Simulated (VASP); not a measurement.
# BeSi with PBEsol: from relaxation to properties, part 3 of 4

What structure does BeSi take at this level, and what are its properties? The cell is invented: other elements were put on sites of a known structure type. It may not be a known or stable phase.

VASP 6.6.1; PBEsol; plane waves and PAW (Be, Si); invented cell.

Still holding for the runs below: The k-mesh is coarse for a metal.

So far. Step 5 (Bands along the symmetry lines (PBEsol)): Of the bands kept, 4 cross the Fermi level on this path.

The structure was built from a prototype and need not be the compound's stable phase.

**7. Vibrations at Γ (PBEsol)**

Zone-centre modes test whether the atoms sit at a minimum within this cell. IBRION = 8 takes the force constants from linear response, which needs tightly converged orbitals.

Contents of INCAR:

```
SYSTEM = BeSi
PREC = Accurate
ENCUT = 400
EDIFF = 1E-08
NELM = 100
ISMEAR = 0
SIGMA = 0.05
LREAL = .FALSE.
ALGO = Normal
GGA = PS
LORBIT = 11
LWAVE = .FALSE.
LCHARG = .FALSE.
IBRION = 8
ISIF = 2
```

Contents of POSCAR:

```
BeSi
1.0
    2.8238981152      0.0000000000      0.0000000000
    0.0000000000      2.8238981152      0.0000000000
    0.0000000000      0.0000000000      2.8238981152
Be Si
1 1
Direct
    0.5000000000      0.5000000000      0.5000000000
    0.0000000000      0.0000000000      0.0000000000
```

Contents of KPOINTS:

```
Automatic mesh
0
Gamma
9 9 9
0 0 0
```

Potentials, in the order of the species: Be and Si (PBE family, release 64).

Command:

```
$ mpirun -np 1 vasp_std
```

Output:

```text
[... set-up lines as in an earlier step ...]
 entering main loop
       N       E                     dE             d eps       ncg     rms          rms(c)
[... 10 cycles as in an earlier step ...]
DAV:  11    -0.876520065043E+01    0.42331E-07   -0.68300E-07   637   0.722E-03    0.153E-03
DAV:  12    -0.876520060417E+01    0.46259E-07   -0.49154E-09   693   0.505E-04    0.788E-04
DAV:  13    -0.876520060758E+01   -0.34025E-08   -0.32068E-08   630   0.919E-04
   1 F= -.87652006E+01 E0= -.87634419E+01  d E =-.351743E-02
 Linear response reoptimize wavefunctions to high precision
DAV:   1    -0.876520060597E+01    0.16109E-08   -0.40825E-10   469   0.189E-04
DAV:   2    -0.876520060597E+01   -0.51159E-12   -0.62970E-12   385   0.237E-05
 Linear response DOF=           2
 Linear response progress:
  Degree of freedom:   1/  2
       N       E                     dE             d eps       ncg     rms          rms(c)
RMM:   1    -0.792473860440E-02   -0.79247E-02    0.58304E-03  2245   0.554E-01
RMM:   2    -0.803514650313E-02   -0.11041E-03   -0.18221E-04  1677   0.102E-01    0.640E-02
RMM:   3    -0.797410188884E-02    0.61045E-04   -0.98723E-05  1705   0.584E-02    0.303E-02
RMM:   4    -0.806930610193E-02   -0.95204E-04   -0.65365E-05  1706   0.465E-02    0.504E-03
RMM:   5    -0.807739218990E-02   -0.80861E-05   -0.75587E-07  1738   0.759E-03    0.482E-04
RMM:   6    -0.807925329745E-02   -0.18611E-05   -0.41378E-08  1748   0.116E-03    0.241E-04
RMM:   7    -0.807870889491E-02    0.54440E-06   -0.14429E-09  1753   0.262E-04    0.439E-05
RMM:   8    -0.807893977684E-02   -0.23088E-06   -0.13180E-11  1793   0.886E-05    0.326E-06
RMM:   9    -0.807893080790E-02    0.89689E-08    0.14429E-09  1813   0.192E-05    0.907E-07
 first order change of Fermi-energy   0.14950E-03
 force on displaced ion       1 direction 1 :  -2.721   0.000  -0.000
 Linear response progress:
  Degree of freedom:   2/  2
       N       E                     dE             d eps       ncg     rms          rms(c)
RMM:   1    -0.138609028801E-01   -0.13861E-01    0.15996E-02  2105   0.833E-01
RMM:   2    -0.137248955597E-01    0.13601E-03   -0.24328E-04  1678   0.139E-01    0.586E-02
RMM:   3    -0.137565308471E-01   -0.31635E-04   -0.44938E-05  1687   0.436E-02    0.317E-02
RMM:   4    -0.138685958307E-01   -0.11206E-03   -0.36636E-05  1688   0.366E-02    0.547E-03
RMM:   5    -0.138492719251E-01    0.19324E-04   -0.11886E-06  1743   0.731E-03    0.862E-04
RMM:   6    -0.138508781798E-01   -0.16063E-05   -0.19411E-08  1750   0.118E-03    0.458E-04
RMM:   7    -0.138502622237E-01    0.61596E-06   -0.10049E-09  1771   0.215E-04    0.309E-05
RMM:   8    -0.138504975985E-01   -0.23537E-06   -0.91193E-10  1794   0.509E-05    0.497E-06
RMM:   9    -0.138504794921E-01    0.18106E-07   -0.64991E-10  1777   0.120E-05    0.205E-06
RMM:  10    -0.138504771453E-01    0.23468E-08    0.85726E-10  1392   0.645E-06    0.321E-07
 first order change of Fermi-energy  -0.20613E-03
 force on displaced ion       2 direction 1 :  -2.725  -0.000   0.000
 Linear response finished
```

It took 20 s on 1 MPI rank of AMD EPYC 7R43, shared host; peak memory 0.1 GiB.

From OUTCAR (step 7):

```text
   NELECT =       6.0000    total number of electrons

  Total       -0.0027141     -0.0027141     -0.0027141     -0.0000000     -0.0000000      0.0000000
  in kB       -0.1931025     -0.1931025     -0.1931025     -0.0000000     -0.0000000      0.0000000
  external PRESSURE =      -0.1931025 kB  Pullay stress =       0.0000000 kB

 Eigenvectors and eigenvalues of the dynamical matrix
 ----------------------------------------------------

   1 f  =    9.874638 THz    62.044183 2PiTHz  329.382482 cm-1    40.838205 meV
             X         Y         Z           dx          dy          dz
      1.411949  1.411949  1.411949     0.000000    0.869955    0.000000
      0.000000  0.000000  0.000000     0.000000   -0.493132    0.000000

   2 f  =    9.874638 THz    62.044183 2PiTHz  329.382482 cm-1    40.838205 meV
             X         Y         Z           dx          dy          dz
      1.411949  1.411949  1.411949    -0.000000   -0.000000    0.869955
      0.000000  0.000000  0.000000     0.000000    0.000000   -0.493132

   3 f  =    9.874638 THz    62.044183 2PiTHz  329.382482 cm-1    40.838205 meV
             X         Y         Z           dx          dy          dz
      1.411949  1.411949  1.411949     0.869955   -0.000000    0.000000
      0.000000  0.000000  0.000000    -0.493132    0.000000    0.000000

   4 f/i=    0.002622 THz     0.016473 2PiTHz    0.087454 cm-1     0.010843 meV
             X         Y         Z           dx          dy          dz
      1.411949  1.411949  1.411949    -0.000000   -0.493132   -0.000000
      0.000000  0.000000  0.000000    -0.000000   -0.869955    0.000000

   5 f/i=    0.002622 THz     0.016473 2PiTHz    0.087454 cm-1     0.010843 meV
             X         Y         Z           dx          dy          dz
      1.411949  1.411949  1.411949     0.000000    0.000000   -0.493132
      0.000000  0.000000  0.000000    -0.000000    0.000000   -0.869955

   6 f/i=    0.002622 THz     0.016473 2PiTHz    0.087454 cm-1     0.010843 meV
             X         Y         Z           dx          dy          dz
      1.411949  1.411949  1.411949     0.493132   -0.000000   -0.000000
      0.000000  0.000000  0.000000     0.869955   -0.000000    0.000000

 ELASTIC MODULI CONTR FROM IONIC RELAXATION (kBar)
 Direction    XX          YY          ZZ          XY          YZ          ZX
 --------------------------------------------------------------------------------
 XX           0.0000      0.0000      0.0000      0.0000      0.0000      0.0000
 YY           0.0000      0.0000      0.0000      0.0000      0.0000      0.0000
 ZZ           0.0000      0.0000      0.0000      0.0000      0.0000      0.0000
 XY           0.0000      0.0000      0.0000      0.0000      0.0000      0.0000
 YZ           0.0000      0.0000      0.0000      0.0000      0.0000      0.0000
 ZX           0.0000      0.0000      0.0000      0.0000      0.0000      0.0000
 --------------------------------------------------------------------------------

[... 9 parts as in an earlier step ...]

[... 3 further parts left out ...]
```

Energies printed during the response cycles are not total energies of the cell.

Numbers from this step:

```yaml
pressure_of_the_cell: -0.01931 GPa
largest_force_of_the_cell: 0 eV/Å
```

Modes at Γ, with each element's share of the kinetic energy:

```
mode  frequency (cm⁻¹)  symmetry  Be %  Si %
   1              -0.1  acoustic    24    76
   2              -0.1  acoustic    24    76
   3              -0.1  acoustic    24    76
   4             329.4       T1u    76    24
   5             329.4       T1u    76    24
   6             329.4       T1u    76    24
```

Displacements in mode 6 (329.4 cm⁻¹), the largest set to 1:
```
Be1  0.00  1.00  0.00
Si2  0.00 -0.32  0.00
```

The three acoustic modes lie within 0.1 cm⁻¹ of zero, and all others are real. By the characters of their eigenvectors the optical modes sort into (cm⁻¹) infrared active: T1u 329.

**8. Volume scan with PBEsol, volume scale 0.94**

An equation of state needs energies on both sides of the minimum, all on one mesh and cutoff.

INCAR, as its differences from that of step 7:

```diff
@@ -3,3 +3,3 @@
 ENCUT = 400
-EDIFF = 1E-08
+EDIFF = 1E-06
 NELM = 100
@@ -13,3 +13,2 @@
 LCHARG = .FALSE.
-IBRION = 8
 ISIF = 2
```

Contents of POSCAR:

```
BeSi
1.0
    2.7662513661      0.0000000000      0.0000000000
    0.0000000000      2.7662513661      0.0000000000
    0.0000000000      0.0000000000      2.7662513661
Be Si
1 1
Direct
    0.5000000000      0.5000000000      0.5000000000
    0.0000000000      0.0000000000      0.0000000000
```

KPOINTS is that of step 7.

Command:

```
$ mpirun -np 1 vasp_std
```

Output:

```text
[... set-up lines as in an earlier step ...]
 entering main loop
       N       E                     dE             d eps       ncg     rms          rms(c)
DAV:   1    -0.253058422205E+01   -0.25306E+01   -0.23236E+03   511   0.544E+02
DAV:   2    -0.876208978905E+01   -0.62315E+01   -0.60610E+01   707   0.612E+01
DAV:   3    -0.881971139655E+01   -0.57622E-01   -0.57481E-01   665   0.622E+00
DAV:   4    -0.881984851518E+01   -0.13712E-03   -0.13712E-03   742   0.318E-01
DAV:   5    -0.881984859392E+01   -0.78739E-07   -0.78689E-07   651   0.473E-03    0.374E+00
DAV:   6    -0.875803950427E+01    0.61809E-01   -0.72418E-02   707   0.143E+00    0.199E+00
DAV:   7    -0.873894192184E+01    0.19098E-01   -0.48255E-02   721   0.116E+00    0.231E-01
DAV:   8    -0.873815599545E+01    0.78593E-03   -0.97133E-04   623   0.237E-01    0.552E-02
DAV:   9    -0.873812773051E+01    0.28265E-04   -0.21153E-05   651   0.375E-02    0.341E-02
DAV:  10    -0.873812674580E+01    0.98471E-06   -0.18297E-06   476   0.769E-03
   1 F= -.87381267E+01 E0= -.87364337E+01  d E =-.338614E-02
```

The job ended after 3.4 s (1 MPI rank; peak memory 0.07 GiB).

Parts of OUTCAR (step 8):

```text
   ENCUT  =  400.0 eV  29.40 Ry    5.42 a.u.   4.51  4.51  4.51*2*pi/ulx,y,z

   NELECT =       6.0000    total number of electrons

 E-fermi :   9.8935

 k-point     1 :       0.0000    0.0000    0.0000
  band No.  band energies     occupation
      1      -4.3362      2.00000
      2      11.3944      0.00000
      3      11.3944      0.00000
      4      11.3944      0.00000
      5      14.2885      0.00000
      6      14.2885      0.00000
    ...

  Total        0.8598895      0.8598895      0.8598895     -0.0000000     -0.0000000      0.0000000
  in kB       65.0846102     65.0846102     65.0846102     -0.0000000     -0.0000000      0.0000000
  external PRESSURE =      65.0846102 kB  Pullay stress =       0.0000000 kB

 POSITION                                       TOTAL-FORCE (eV/Angst)
 -----------------------------------------------------------------------------------
      1.38313      1.38313      1.38313         0.000000      0.000000      0.000000
      0.00000      0.00000      0.00000         0.000000      0.000000      0.000000
 -----------------------------------------------------------------------------------
    total drift:                                0.000000     -0.000000      0.000000

  FREE ENERGIE OF THE ION-ELECTRON SYSTEM (eV)
  ---------------------------------------------------
  free  energy   TOTEN  =        -8.7381267458 eV

  energy  without entropy=       -8.7347406013  energy(sigma->0) =       -8.73643367

[... 4 parts as in an earlier step ...]

[... 12 further parts left out ...]
```

The scan keeps the cell's shape and the fractional positions fixed.

This step gave:

```
SCF cycles              : 10
free energy (TOTEN)     : -8.738 eV
energy at zero smearing : -8.736 eV
Fermi energy            : 9.893 eV
pressure                : 6.508 GPa
```

The pressure here is 6.51 GPa.

**9. Volume scan with PBEsol, volume scale 0.96**

INCAR is that of step 8.

Contents of POSCAR:

```
BeSi
1.0
    2.7857326514      0.0000000000      0.0000000000
    0.0000000000      2.7857326514      0.0000000000
    0.0000000000      0.0000000000      2.7857326514
Be Si
1 1
Direct
    0.5000000000      0.5000000000      0.5000000000
    0.0000000000      0.0000000000      0.0000000000
```

KPOINTS is that of step 8.

Command:

```
$ mpirun -np 1 vasp_std
```

Output:

```text
[... set-up lines as in an earlier step ...]
 entering main loop
       N       E                     dE             d eps       ncg     rms          rms(c)
DAV:   1    -0.321260394017E+01   -0.32126E+01   -0.23216E+03   511   0.555E+02
DAV:   2    -0.873899072374E+01   -0.55264E+01   -0.53713E+01   679   0.597E+01
DAV:   3    -0.882957657760E+01   -0.90586E-01   -0.86619E-01   623   0.688E+00
DAV:   4    -0.883019503191E+01   -0.61845E-03   -0.61838E-03   756   0.466E-01
DAV:   5    -0.883019551445E+01   -0.48254E-06   -0.48250E-06   651   0.911E-03    0.360E+00
DAV:   6    -0.877213608174E+01    0.58059E-01   -0.68335E-02   728   0.137E+00    0.192E+00
DAV:   7    -0.875424365036E+01    0.17892E-01   -0.46582E-02   728   0.113E+00    0.224E-01
DAV:   8    -0.875345073245E+01    0.79292E-03   -0.16850E-03   721   0.273E-01    0.426E-02
DAV:   9    -0.875341686577E+01    0.33867E-04   -0.19680E-04   679   0.743E-02    0.491E-02
DAV:  10    -0.875341051265E+01    0.63531E-05   -0.25225E-05   700   0.275E-02    0.461E-03
DAV:  11    -0.875341052540E+01   -0.12754E-07   -0.32313E-07   413   0.466E-03
   1 F= -.87534105E+01 E0= -.87516640E+01  d E =-.349311E-02
```

Elapsed: 5.2 s, on 1 MPI rank; peak memory 0.07 GiB.

Parts of OUTCAR (step 9):

```text
   ENCUT  =  400.0 eV  29.40 Ry    5.42 a.u.   4.54  4.54  4.54*2*pi/ulx,y,z

   NELECT =       6.0000    total number of electrons

 E-fermi :   9.6405

 k-point     1 :       0.0000    0.0000    0.0000
  band No.  band energies     occupation
      1      -4.4120      2.00000
      2      11.1166      0.00000
      3      11.1166      0.00000
      4      11.1166      0.00000
      5      14.0593      0.00000
      6      14.0593      0.00000
    ...

  Total        0.5739531      0.5739531      0.5739531     -0.0000000     -0.0000000     -0.0000000
  in kB       42.5371770     42.5371770     42.5371770     -0.0000000     -0.0000000     -0.0000000
  external PRESSURE =      42.5371770 kB  Pullay stress =       0.0000000 kB

 POSITION                                       TOTAL-FORCE (eV/Angst)
 -----------------------------------------------------------------------------------
      1.39287      1.39287      1.39287         0.000000      0.000000      0.000000
      0.00000      0.00000      0.00000         0.000000      0.000000      0.000000
 -----------------------------------------------------------------------------------
    total drift:                               -0.000000     -0.000000      0.000000

  FREE ENERGIE OF THE ION-ELECTRON SYSTEM (eV)
  ---------------------------------------------------
  free  energy   TOTEN  =        -8.7534105254 eV

  energy  without entropy=       -8.7499174153  energy(sigma->0) =       -8.75166397

[... 4 parts as in an earlier step ...]

[... 12 further parts left out ...]
```

This step gave:

```yaml
scf_cycles: 11
free_energy_toten: -8.753 eV
energy_at_zero_smearing: -8.752 eV
fermi_energy: 9.640 eV
pressure: 4.254 GPa
```

The pressure falls from 6.51 to 4.25 GPa.

The run ends at a pressure of 4.25 GPa.

**10. Volume scan with PBEsol, volume scale 0.98**

INCAR is that of step 9.

Contents of POSCAR:

```
BeSi
1.0
    2.8049452078      0.0000000000      0.0000000000
    0.0000000000      2.8049452078      0.0000000000
    0.0000000000      0.0000000000      2.8049452078
Be Si
1 1
Direct
    0.5000000000      0.5000000000      0.5000000000
    0.0000000000      0.0000000000      0.0000000000
```

KPOINTS is that of step 9.

Command:

```
$ mpirun -np 1 vasp_std
```

Output:

```text
[... set-up lines as in an earlier step ...]
 entering main loop
       N       E                     dE             d eps       ncg     rms          rms(c)
DAV:   1    -0.195672186410E+01   -0.19567E+01   -0.21846E+03   497   0.546E+02
DAV:   2    -0.874829382316E+01   -0.67916E+01   -0.64549E+01   735   0.637E+01
DAV:   3    -0.883391279218E+01   -0.85619E-01   -0.83549E-01   616   0.699E+00
DAV:   4    -0.883447845306E+01   -0.56566E-03   -0.56492E-03   749   0.451E-01
[...]
DAV:   9    -0.876234487978E+01    0.75376E-04   -0.70371E-04   686   0.135E-01    0.574E-02
DAV:  10    -0.876232099121E+01    0.23889E-04   -0.83915E-05   714   0.509E-02    0.763E-03
DAV:  11    -0.876232101164E+01   -0.20431E-07   -0.78816E-07   469   0.783E-03
   1 F= -.87623210E+01 E0= -.87605123E+01  d E =-.361741E-02
```

Run time: 4.4 s. Hardware: 1 MPI rank; peak memory 0.08 GiB.

OUTCAR, selected parts (step 10):

```text
  Total        0.2786357      0.2786357      0.2786357      0.0000000     -0.0000000      0.0000000
  in kB       20.2289896     20.2289896     20.2289896      0.0000000     -0.0000000      0.0000000
  external PRESSURE =      20.2289896 kB  Pullay stress =       0.0000000 kB

 POSITION                                       TOTAL-FORCE (eV/Angst)
 -----------------------------------------------------------------------------------
      1.40247      1.40247      1.40247         0.000000      0.000000      0.000000
      0.00000      0.00000      0.00000         0.000000      0.000000      0.000000
 -----------------------------------------------------------------------------------
    total drift:                               -0.000000     -0.000000      0.000000

  FREE ENERGIE OF THE ION-ELECTRON SYSTEM (eV)
  ---------------------------------------------------
  free  energy   TOTEN  =        -8.7623210116 eV

  energy  without entropy=       -8.7587035968  energy(sigma->0) =       -8.76051230

[... 1 part as in an earlier step ...]

[... 2 further parts left out ...]
[key lines of the parts left out:]
E-fermi :   9.3998
```

The pressure falls from 4.25 to 2.02 GPa.

The run ends at a pressure of 2.02 GPa.

**11. Volume scan with PBEsol, volume scale 1**

INCAR is that of step 10.

Contents of POSCAR:

```
BeSi
1.0
    2.8238981152      0.0000000000      0.0000000000
    0.0000000000      2.8238981152      0.0000000000
    0.0000000000      0.0000000000      2.8238981152
Be Si
1 1
Direct
    0.5000000000      0.5000000000      0.5000000000
    0.0000000000      0.0000000000      0.0000000000
```

KPOINTS is that of step 10.

Command:

```
$ mpirun -np 1 vasp_std
```

Output:

```text
[... set-up lines as in an earlier step ...]
 entering main loop
       N       E                     dE             d eps       ncg     rms          rms(c)
[... 11 cycles as in an earlier step ...]
   1 F= -.87652006E+01 E0= -.87634415E+01  d E =-.351829E-02
```

The job ended after 3.8 s (1 MPI rank; peak memory 0.08 GiB).

Parts of OUTCAR (step 11):

```text
[... 6 parts as in an earlier step ...]

[... 1 further part left out ...]
[key lines of the parts left out:]
E-fermi :   9.1680
```

The pressure falls from 2.02 to -0.02 GPa.

The run ends at a pressure of -0.02 GPa.

**12. Volume scan with PBEsol, volume scale 1.02**

INCAR is that of step 11.

Contents of POSCAR:

```
BeSi
1.0
    2.8425999722      0.0000000000      0.0000000000
    0.0000000000      2.8425999722      0.0000000000
    0.0000000000      0.0000000000      2.8425999722
Be Si
1 1
Direct
    0.5000000000      0.5000000000      0.5000000000
    0.0000000000      0.0000000000      0.0000000000
```

KPOINTS is that of step 11.

Command:

```
$ mpirun -np 1 vasp_std
```

Output:

```text
[... set-up lines as in an earlier step ...]
 entering main loop
       N       E                     dE             d eps       ncg     rms          rms(c)
DAV:   1    -0.129406514718E+01   -0.12941E+01   -0.22071E+03   490   0.540E+02
DAV:   2    -0.874379219601E+01   -0.74497E+01   -0.69930E+01   679   0.658E+01
DAV:   3    -0.882570703767E+01   -0.81915E-01   -0.81904E-01   616   0.734E+00
DAV:   4    -0.882608869198E+01   -0.38165E-03   -0.38165E-03   763   0.486E-01
[...]
DAV:   9    -0.876260197338E+01    0.27118E-03   -0.13749E-03   665   0.185E-01    0.479E-02
DAV:  10    -0.876258855571E+01    0.13418E-04   -0.43249E-05   665   0.440E-02    0.147E-02
DAV:  11    -0.876258844913E+01    0.10659E-06   -0.63001E-07   483   0.618E-03
   1 F= -.87625884E+01 E0= -.87609563E+01  d E =-.326438E-02
```

It took 4.2 s on 1 MPI rank; peak memory 0.08 GiB.

Parts of OUTCAR (step 12):

```text
  Total       -0.2703080     -0.2703080     -0.2703080     -0.0000000      0.0000000     -0.0000000
  in kB      -18.8548139    -18.8548139    -18.8548139     -0.0000000      0.0000000     -0.0000000
  external PRESSURE =     -18.8548139 kB  Pullay stress =       0.0000000 kB

 POSITION                                       TOTAL-FORCE (eV/Angst)
 -----------------------------------------------------------------------------------
      1.42130      1.42130      1.42130         0.000000      0.000000      0.000000
      0.00000      0.00000      0.00000         0.000000      0.000000      0.000000
 -----------------------------------------------------------------------------------
    total drift:                               -0.000000      0.000000     -0.000000

  FREE ENERGIE OF THE ION-ELECTRON SYSTEM (eV)
  ---------------------------------------------------
  free  energy   TOTEN  =        -8.7625884491 eV

  energy  without entropy=       -8.7593240650  energy(sigma->0) =       -8.76095626

[... 1 part as in an earlier step ...]

[... 2 further parts left out ...]
[key lines of the parts left out:]
E-fermi :   8.9447
```

The pressure falls from -0.02 to -1.89 GPa.

The run ends at a pressure of -1.89 GPa.

[end of part 3 of 4]

[Lines on the potential files, build, host, timing and source positions are cut from VASP's logs without a mark.]

[Logs are printed without paths, hosts, clocks, repeated set-up lines and the standing remarks that a program may print on its own settings, such as how far it seeks lower states.]

[Hosts, paths, dates, database ids (printed as entryN), source tags and the programs' standing remarks are cut or masked in the printed files.]

[A measured line is paired with the nearest computed mode of its activity, which favours agreement.]

[In band tables of VASP the shares of atoms and orbitals are scaled to a sum of 1 inside the atoms' spheres.]
